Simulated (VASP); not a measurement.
# GW on WS2 (Tungstenite), part 2 of 4

Aim: the quasiparticle gap of WS2 (Tungstenite), and what it costs to get it. The cell has space group P6_3/mmc. The start is a cell from a database of measured crystal structures.

VASP 6.6.1, plane waves and PAW; the level of theory is named at each step.

So far. Step 2 (Ground state): The cell has a gap of 1.05 eV on mesh and path. Spin-orbit coupling is left out, which can shift or reorder these edges. Forces of up to 0.16 eV/Å remain in these settings.

The database entry behind the starting cell differs from later determinations by our own check (an axis about 1.4 % long against later determinations), so it need not match the best structure at ambient conditions.

### 3. Empty bands

Level of this step: PBE, no spin polarisation; plane waves and PAW (W_sv_GW, S_GW) (VASP).

The next step needs empty bands that the ground-state run didn't converge, so the Hamiltonian is diagonalised exactly for NBANDS bands, in a single step. LOPTICS writes the k-derivatives of the orbitals (WAVEDER), which give the long-wavelength limit of the screening.

Contents of INCAR:

```
SYSTEM = WS2
PREC = Accurate
ENCUT = 340
ISMEAR = 0
SIGMA = 0.01
LREAL = .FALSE.
GGA = PE
NBANDS = 184
LASPH = .TRUE.
ALGO = Exact
NELM = 1
LWAVE = .TRUE.
LCHARG = .FALSE.
LOPTICS = .TRUE.
NEDOS = 1000
CSHIFT = 0.1
```

Contents of POSCAR:

```
WS2
1.0
    3.1800000000      0.0000000000      0.0000000000
   -1.5900000000      2.7539607840      0.0000000000
    0.0000000000      0.0000000000     12.5000000000
W S
2 4
Direct
    0.3333333333      0.6666666667      0.2500000000
    0.6666666667      0.3333333333      0.7500000000
    0.3333333333      0.6666666667      0.6250000000
    0.6666666667      0.3333333333      0.1250000000
    0.3333333333      0.6666666667      0.8750000000
    0.6666666667      0.3333333333      0.3750000000
```

Contents of KPOINTS:

```
Automatic mesh
0
Gamma
6 6 2
0 0 0
```

PAW data sets: W_sv_GW and S_GW (PBE family, release 64).

On the command line:

```sh
$ mpirun -np 8 vasp_std
```

Log:

```text
[banner, memory and clock lines left out]
running    8 mpi-ranks, on    1 nodes
 distrk:  each k-point on    8 cores,    1 groups
 distr:  one band on    1 cores,    8 groups

 POSCAR found type information on POSCAR W S
 POSCAR found :  2 types and       6 ions
 [... a notice as in an earlier step ...]

 LDA part: xc-table for (Slater+PW92), standard interpolation
 found WAVECAR, reading the header
  number of bands has changed, file:    32 present:   184
  trying to continue reading WAVECAR, but it might fail
 POSCAR, INCAR and KPOINTS ok, starting setup
 FFT: planning ... GRIDC
 FFT: planning ... GRID_SOFT
 FFT: planning ... GRID
 reading WAVECAR
 random initialization beyond band           32
 the WAVECAR file was read successfully
 initial charge from wavefunction
 entering main loop
       N       E                     dE             d eps       ncg     rms          rms(c)
DIA:   1    -0.513319073066E+02   -0.51332E+02    0.00000E+00     0   0.000E+00
   1 F= -.51331907E+02 E0= -.51331907E+02  d E =-.957513E-62
 writing wavefunctions
 optical routines
 imaginary and real dielectric function
 recalculating local potential from charge density
 direction            1
 direction            2
 direction            3
```

Elapsed: 21 s, on 8 MPI ranks of Intel Xeon 6975P-C (Granite Rapids), shared host; peak memory 2 GiB; 2.3 min of CPU time.

OUTCAR, selected parts (step 3):

```text
 Found     14 irreducible k-points:

   k-points           NKPTS =     14   k-points in BZ     NKDIM =     14   number of bands    NBANDS=    184

   NELECT =      52.0000    total number of electrons

 E-fermi :   7.6101

 k-point     1 :       0.0000    0.0000    0.0000
  band No.  band energies     occupation
    ...
     22       5.2297      2.00000
     23       5.2297      2.00000
     24       5.9234      2.00000
     25       6.4038      2.00000
     26       7.4947      2.00000
     27       9.7386      0.00000
     28       9.7386      0.00000
     29       9.7463      0.00000
     30       9.7463      0.00000
     31       9.8363      0.00000
    ...

 k-point     6 :       0.3333    0.1667    0.0000
  band No.  band energies     occupation
    ...
     22       4.1457      2.00000
     23       4.7694      2.00000
     24       5.0188      2.00000
     25       6.1574      2.00000
     26       6.3025      2.00000
     27       9.1781      0.00000
     28       9.6152      0.00000
     29      10.0499      0.00000
     30      10.1590      0.00000
     31      10.2760      0.00000
    ...

  Total        0.0187938      0.0187938      1.3286229      0.0000000      0.0000000      0.0000000
  in kB        0.2750622      0.2750622     19.4454245      0.0000000      0.0000000      0.0000000
  external PRESSURE =       6.6651829 kB  Pullay stress =       0.0000000 kB

 POSITION                                       TOTAL-FORCE (eV/Angst)
 -----------------------------------------------------------------------------------
     -0.00000      1.83597      3.12500        -0.000000      0.000000      0.000000
      1.59000      0.91799      9.37500        -0.000000      0.000000      0.000000
     -0.00000      1.83597      7.81250         0.000000      0.000000     -0.157893
      1.59000      0.91799      1.56250         0.000000     -0.000000     -0.157893
     -0.00000      1.83597     10.93750         0.000000      0.000000      0.157893
      1.59000      0.91799      4.68750         0.000000      0.000000      0.157893
 -----------------------------------------------------------------------------------
    total drift:                               -0.000000      0.000000     -0.000000

  FREE ENERGIE OF THE ION-ELECTRON SYSTEM (eV)
  ---------------------------------------------------
  free  energy   TOTEN  =       -51.3319073066 eV

  energy  without entropy=      -51.3319073066  energy(sigma->0) =      -51.33190731

 plasma frequency squared (from intraband transitions) (eV^2)
  --------------------------------------------------------------------------------------
       0.000       0.000       0.000
       0.000       0.000      -0.000
       0.000      -0.000       0.000

[... 13 parts as in an earlier step ...]
```

The gap is read on the k-mesh alone, so it is an upper bound where the band edges lie off the mesh, and a coarse mesh can show a gap where there is none.

A gap read on the k-mesh alone can miss the band edges.

This step gave:

* gap on the k-mesh: 1.046 eV
* least direct gap on the k-mesh: 1.736 eV

WAVECAR now holds 184 bands for 52 electrons. Its independent-particle dielectric tensor has xx, yy, zz = 15.4, 15.4, 8.9 on this mesh. It isn't tested for convergence in mesh or bands and lacks local fields, and at a small direct gap a coarse mesh makes it too large, which overscreens the GW step.

### 4. G0W0, ENCUTGW 80, bands in the sums 184

This step: G0W0 on PBE, no spin polarisation; plane waves and PAW (W_sv_GW, S_GW) (VASP 6.6.1).

One pass of GW corrects the levels to first order, with G and W from the starting orbitals.

Contents of INCAR:

```
SYSTEM = WS2
PREC = Accurate
ENCUT = 340
ISMEAR = 0
SIGMA = 0.01
LREAL = .FALSE.
GGA = PE
NBANDS = 184
LASPH = .TRUE.
ALGO = EVGW0
NELMGW = 1
ENCUTGW = 80
NOMEGA = 48
PRECFOCK = Fast
NBANDSGW = 40
LWAVE = .FALSE.
LCHARG = .FALSE.
```

POSCAR is that of step 3.

KPOINTS is that of step 3.

On the command line:

```sh
$ mpirun -np 8 vasp_std
```

Log:

```text
[banner, memory and clock lines left out]
running    8 mpi-ranks, on    1 nodes
 distrk:  each k-point on    8 cores,    1 groups
 distr:  one band on    1 cores,    8 groups

 POSCAR found type information on POSCAR W S
 POSCAR found :  2 types and       6 ions
 [... a notice as in an earlier step ...]

|                                                                             |
|           W    W    AA    RRRRR   N    N  II  N    N   GGGG   !!!           |
|           W    W   A  A   R    R  NN   N  II  NN   N  G    G  !!!           |
|           W    W  A    A  R    R  N N  N  II  N N  N  G       !!!           |
|           W WW W  AAAAAA  RRRRR   N  N N  II  N  N N  G  GGG   !            |
|           WW  WW  A    A  R   R   N   NN  II  N   NN  G    G                |
|           W    W  A    A  R    R  N    N  II  N    N   GGGG   !!!           |
|                                                                             |
|     The default for ENCUTGWSOFT is different in this version of VASP.       |
|     please manually set ENCUTGWSOFT =80 in the INCAR file.                  |
|                                                                             |

 LDA part: xc-table for (Slater+PW92), standard interpolation
 found WAVECAR, reading the header
 POSCAR, INCAR and KPOINTS ok, starting setup
 FFT: planning ... GRIDC
 FFT: planning ... GRID_SOFT
 FFT: planning ... GRID
 reading WAVECAR
 the WAVECAR file was read successfully
 initial charge from wavefunction
 available memory per node:     35.14 GB, setting MAXMEM to     35979

 The Fermi energy was updated, please check that it is located mid-gap
 values below the HOMO (VB) or above the LUMO (CB) will cause erroneous energies
 E-fermi :   8.0179

 calculate exact exchange contribution
 the WAVEDER file was read successfully
|                                                                             |
|           W    W    AA    RRRRR   N    N  II  N    N   GGGG   !!!           |
|           W    W   A  A   R    R  NN   N  II  NN   N  G    G  !!!           |
|           W    W  A    A  R    R  N N  N  II  N N  N  G       !!!           |
|           W WW W  AAAAAA  RRRRR   N  N N  II  N  N N  G  GGG   !            |
|           WW  WW  A    A  R   R   N   NN  II  N   NN  G    G                |
|           W    W  A    A  R    R  N    N  II  N    N   GGGG   !!!           |
|                                                                             |
|     Automatic setting of frequency mesh for GW failed. Frequency mesh       |
|     properly not suitable for determining QP energies. Consider             |
|     increasing number of kpoints.                                           |
|                                                                             |

energies w=
    0.000    0.000    1.120    0.000    2.235    0.000    3.342    0.000
    4.435    0.000    5.513    0.000    6.572    0.000    7.613    0.000
    8.634    0.000    9.636    0.000   10.620    0.000   11.588    0.000
   12.543    0.000   13.486    0.000   14.421    0.000   15.351    0.000
   16.280    0.000   17.212    0.000   18.150    0.000   19.099    0.000
   20.065    0.000   21.052    0.000   22.067    0.000   23.116    0.000
   24.207    0.000   25.348    0.000   26.549    0.000   27.823    0.000
   29.185    0.000   30.649    0.000   32.237    0.000   33.975    0.000
   35.892    0.000   38.031    0.000   40.442    0.000   43.192    0.000
   46.368    0.000   50.095    0.000   54.538    0.000   59.940    0.000
   66.661    0.000   75.259    0.000   86.648    0.000  102.440    0.000
  125.761    0.000  163.570    0.000  235.155    0.000  421.149    0.000
 responsefunction array rank=     192
 LDA part: xc-table for (Slater+PW92), standard interpolation

 min. memory requirement per mpi rank    208.2 MB, per node   1665.9 MB

 allocating   6 responsefunctions rank=   192
 shmem allocating  48 responsefunctions rank=   192
 response function shared by NCSHMEM nodes    1
 Doing            6  frequencies on each core in blocks of           48
NQ=   1    0.0000    0.0000    0.0000,
|.........|.........|.........|.........|.........|.........|.........|.........
 performed        797000 updates of chi_q(r,r)
[... 41 lines left out ...]
NQ=  12    0.1667    0.1667    0.5000,
|.........|.........|.........|.........|.........|.........|.........|.........
 performed      15217000 updates of chi_q(r,r)
 total number of BLAS operations       3844.31 Gflops
NQ=  13    0.3333    0.1667    0.5000,
|.........|.........|.........|.........|.........|.........|.........|.........
 performed      16868000 updates of chi_q(r,r)
 total number of BLAS operations       4253.54 Gflops
NQ=  14    0.3333    0.3333    0.5000,
|.........|.........|.........|.........|.........|.........|.........|.........
 performed      17812000 updates of chi_q(r,r)
 total number of BLAS operations       4466.87 Gflops
 resolving degeneracies of screened two electron integrals

 calculate QP shifts <psi_nk| G(iteration)W_0 |psi_nk>: iteration 1
 entering main loop
```

It took 4.7 min on 8 MPI ranks; peak memory 2.1 GiB; 32 min of CPU time.

Parts of OUTCAR (step 4):

```text
 Found     14 irreducible k-points:

   k-points           NKPTS =     14   k-points in BZ     NKDIM =     72   number of bands    NBANDS=    184

   NELECT =      52.0000    total number of electrons

 E-fermi :   8.0179

 QP shifts <psi_nk| G(iteration)W_0 |psi_nk>: iteration 1
 for sc-GW calculations column KS-energies equals QP-energies in previous step
 and V_xc(KS)=  KS-energies - (<T + V_ion + V_H > + <T+V_H+V_ion>^1  + <V_x>^1)
 k-point   1 :       0.0000    0.0000    0.0000
  band No.  KS-energies  QP-energies   sigma(KS)   V_xc(KS)     V^pw_x(r,r')   Z            occupation Imag(sigma)
    ...
     23       5.2297       5.1627     -15.2634     -15.1770     -17.1534       0.7750       2.0000       0.2828
     24       5.9234       5.6579     -14.0406     -13.6979     -16.2995       0.7749       2.0000       0.3038
     25       6.4038       6.3447     -14.1067     -14.0306     -15.2612       0.7781       2.0000       0.2210
     26       7.4947       7.5948     -15.0602     -15.1895     -15.8722       0.7747       2.0000       0.1535
     27       9.7386      10.5681     -13.8566     -14.9206     -10.2770       0.7795       0.0000      -0.3170
     28       9.7386      10.5681     -13.8566     -14.9206     -10.2770       0.7795       0.0000      -0.3170
     29       9.7463      10.5697     -13.7920     -14.8480     -10.1997       0.7797       0.0000      -0.3179
     30       9.7463      10.5697     -13.7920     -14.8480     -10.1997       0.7797       0.0000      -0.3179
    ...

 k-point   2 :       0.1667    0.0000    0.0000
  band No.  KS-energies  QP-energies   sigma(KS)   V_xc(KS)     V^pw_x(r,r')   Z            occupation Imag(sigma)
    ...
     23       5.1779       4.8979     -13.9545     -13.5935     -16.2405       0.7756       2.0000       0.3219
     24       6.0061       5.7653     -14.0656     -13.7550     -16.2967       0.7754       2.0000       0.2960
     25       6.3222       6.2895     -14.4662     -14.4241     -15.7451       0.7761       2.0000       0.2321
     26       6.6874       6.7119     -14.7306     -14.7622     -15.8822       0.7754       2.0000       0.2049
     27       9.0678       9.7247     -13.3179     -14.1591      -9.9783       0.7810       0.0000      -0.2884
     28       9.4895      10.2366     -13.9283     -14.8913     -10.5797       0.7758       0.0000      -0.3095
     29       9.5979      10.4128     -13.7861     -14.8263     -10.0709       0.7835       0.0000      -0.3173
     30       9.6812      10.4570     -14.1030     -15.1044     -10.6512       0.7748       0.0000      -0.3286
    ...

 k-point   3 :       0.3333    0.0000    0.0000
  band No.  KS-energies  QP-energies   sigma(KS)   V_xc(KS)     V^pw_x(r,r')   Z            occupation Imag(sigma)
    ...
     23       5.2324       4.9494     -14.1230     -13.7550     -16.6035       0.7690       2.0000       0.3514
     24       5.2631       5.0870     -14.6437     -14.4162     -16.8770       0.7741       2.0000       0.3134
     25       5.5265       5.4118     -14.0408     -13.8935     -15.6087       0.7788       2.0000       0.2840
     26       5.7713       5.6895     -14.3374     -14.2322     -15.8772       0.7774       2.0000       0.2702
     27       9.1786       9.8621     -13.6738     -14.5509     -10.1165       0.7794       0.0000      -0.3110
     28       9.3599      10.1669     -14.7312     -15.7739     -11.1164       0.7740       0.0000      -0.3284
     29       9.4945      10.3165     -14.8468     -15.9106     -11.1879       0.7727       0.0000      -0.3390
     30       9.8899      10.6827     -14.3267     -15.3488     -10.5788       0.7757       0.0000      -0.3630
    ...

[... 8 parts as in an earlier step ...]

[... 5 further parts left out ...]
```

Numbers from this step:

```yaml
quasiparticle_gap_on_the_mesh: 1.546 eV
smallest_direct_quasiparticle_gap_on_the_mesh: 2.395 eV
gap_of_the_starting_orbitals_on_the_mesh: 1.046 eV
```

GW takes the gap from 1.046 to 1.546 eV. Spin-orbit coupling is left out. The value holds for 184 bands, ENCUTGW = 80 eV and this mesh, and isn't shown to be converged in them. VASP warns that the automatic setting of its frequency mesh failed and advises more k points, so the value is in doubt.

### 5. Empty bands

This step: PBE, no spin polarisation; plane waves and PAW (W_sv_GW, S_GW) (VASP 6.6.1).

The empty bands are made again, for the run that follows.

Contents of INCAR:

```
SYSTEM = WS2
PREC = Accurate
ENCUT = 340
ISMEAR = 0
SIGMA = 0.01
LREAL = .FALSE.
GGA = PE
NBANDS = 288
LASPH = .TRUE.
ALGO = Exact
NELM = 1
LWAVE = .TRUE.
LCHARG = .FALSE.
LOPTICS = .TRUE.
NEDOS = 1000
CSHIFT = 0.1
```

POSCAR is that of step 4.

KPOINTS is that of step 4.

On the command line:

```sh
$ mpirun -np 8 vasp_std
```

Log:

```text
[banner, memory and clock lines left out]
running    8 mpi-ranks, on    1 nodes
[...]
[... a notice as in an earlier step ...]

 LDA part: xc-table for (Slater+PW92), standard interpolation
 found WAVECAR, reading the header
  number of bands has changed, file:    32 present:   288
  trying to continue reading WAVECAR, but it might fail
 POSCAR, INCAR and KPOINTS ok, starting setup
[...]
reading WAVECAR
 random initialization beyond band           32
 the WAVECAR file was read successfully
 initial charge from wavefunction
 entering main loop
       N       E                     dE             d eps       ncg     rms          rms(c)
DIA:   1    -0.513319073065E+02   -0.51332E+02    0.00000E+00     0   0.000E+00
   1 F= -.51331907E+02 E0= -.51331907E+02  d E =-.100158-135
 writing wavefunctions
 optical routines
 imaginary and real dielectric function
 recalculating local potential from charge density
 direction            1
 direction            2
 direction            3
```

It took 16 s on 8 MPI ranks; peak memory 2 GiB.

Parts of OUTCAR (step 5):

```text
  Total        0.0187938      0.0187938      1.3286229      0.0000000      0.0000000      0.0000000
  in kB        0.2750617      0.2750617     19.4454239      0.0000000      0.0000000      0.0000000
  external PRESSURE =       6.6651824 kB  Pullay stress =       0.0000000 kB

 POSITION                                       TOTAL-FORCE (eV/Angst)
 -----------------------------------------------------------------------------------
     -0.00000      1.83597      3.12500         0.000000     -0.000000      0.000000
      1.59000      0.91799      9.37500        -0.000000      0.000000      0.000000
     -0.00000      1.83597      7.81250         0.000000      0.000000     -0.157893
      1.59000      0.91799      1.56250         0.000000      0.000000     -0.157893
     -0.00000      1.83597     10.93750        -0.000000     -0.000000      0.157893
      1.59000      0.91799      4.68750         0.000000     -0.000000      0.157893
 -----------------------------------------------------------------------------------
    total drift:                               -0.000000      0.000000     -0.000000

  FREE ENERGIE OF THE ION-ELECTRON SYSTEM (eV)
  ---------------------------------------------------
  free  energy   TOTEN  =       -51.3319073065 eV

  energy  without entropy=      -51.3319073065  energy(sigma->0) =      -51.33190731

[... 1 part as in an earlier step ...]

[... 2 further parts left out ...]
[key lines of the parts left out:]
E-fermi :   7.6689
```

WAVECAR now holds 288 bands for 52 electrons.

### A fault in the set-up: too few frequencies

The log of the run of step 4 flags a fault:

```text
|     Automatic setting of frequency mesh for GW failed. Frequency mesh       |
|     properly not suitable for determining QP energies. Consider             |
|     increasing number of kpoints.                                           |
```

NOMEGA = 48 has to cover frequencies up to 421 eV, and near 10 eV its points are 0.98 eV apart. Its first step, 1.12 eV, is too large beside a starting gap of 1.05 eV. The warning suggests more k points, but the grid itself can be refined on the same mesh. Unless CSHIFT is set, fewer frequencies also mean a wider broadening of the response, and a wide broadening shifts the quasiparticle levels.

The cure is more frequencies, with the end of the grid's dense part (OMEGAMAX) set by hand. CSHIFT is fixed as well, or the broadening would change with every grid. After a fresh ground state and empty bands, the GW step runs with these changes:

```diff
-NOMEGA = 48
+NOMEGA = 384
+MAXMEM = 1400
+OMEGAMAX = 30
+CSHIFT = 0.2
```

MAXMEM only caps each rank's memory. Started by `mpirun -np 8 vasp_std`, it gives these band edges in OUTCAR:

```text
 k-point   1 :       0.0000    0.0000    0.0000
  band No.  KS-energies  QP-energies   sigma(KS)   V_xc(KS)     V^pw_x(r,r')   Z            occupation Imag(sigma)
    ...
     26       7.4947       7.6382     -15.0011     -15.1895     -15.8722       0.7616       2.0000       0.0179
    ...
 k-point   5 :       0.1667    0.1667    0.0000
  band No.  KS-energies  QP-energies   sigma(KS)   V_xc(KS)     V^pw_x(r,r')   Z            occupation Imag(sigma)
    ...
     27       8.5412       9.0140     -13.2206     -13.8346      -9.8714       0.7700       0.0000      -0.0331
```

One finer run alone wouldn't show convergence, so it is part of a series:

| run | NOMEGA | OMEGAMAX (eV) | CSHIFT (eV) | spacing near 10 eV (eV) | grid warning | gap (eV) | wall time |
| --- | --- | --- | --- | --- | --- | --- | --- |
| first run | 48 | default | default | 0.98 | yes | 1.546 | 4.7 min |
| the same again | 48 | default | default | 0.98 | yes | 1.546 | 5.4 min |
| test | 192 | 30 | 0.4 | 0.31 | no | 1.391 | 5.4 min |
| test | 192 | 30 | 0.2 | 0.31 | no | 1.380 | 5.4 min |
| rerun | 384 | 30 | 0.2 | 0.15 | no | 1.376 | 4.7 min |

Doubling the grid from 192 to 384 points moves the gap by 5 meV, and the warning is gone. Halving the broadening from 0.4 to 0.2 eV moves it by 11 meV. The rerun is thus converged in the frequency integration to about 0.02 eV. Differences are taken before rounding. The first run was on 8 MPI ranks of Intel Xeon 6975P-C (Granite Rapids), shared host. The new runs used another build of VASP 6.6.1, on 8 MPI ranks of AMD EPYC (Zen 3) in a virtual machine, shared host.

The quasiparticle gap on this mesh is 1.38 eV, not 1.55 eV: the first grid put it 0.17 eV (12 %) too high. The GW correction to the starting gap is +0.33 eV in place of +0.50 eV. The smallest direct gap goes from 2.40 to 2.23 eV. Anything else that rests on VASP's first quasiparticle levels still carries the first grid's error. The reruns keep the bands, response cutoff and k mesh of the first, so they say nothing about convergence in those.

(Part 2 of 4 ends here.)

[Lines on the potential files, build, host, timing and source positions are cut from VASP's logs without a mark.]

[Logs are printed without paths, hosts, clocks, repeated set-up lines and the standing remarks that a program may print on its own settings, such as how far it seeks lower states.]

[Hosts, paths, dates, database ids (printed as entryN), source tags and the programs' standing remarks are cut or masked in the printed files.]

[Pressures printed for these runs are not shown converged in the cutoff: they can be off by several GPa and have the wrong sign.]

[In band tables of VASP the shares of atoms and orbitals are scaled to a sum of 1 inside the atoms' spheres.]
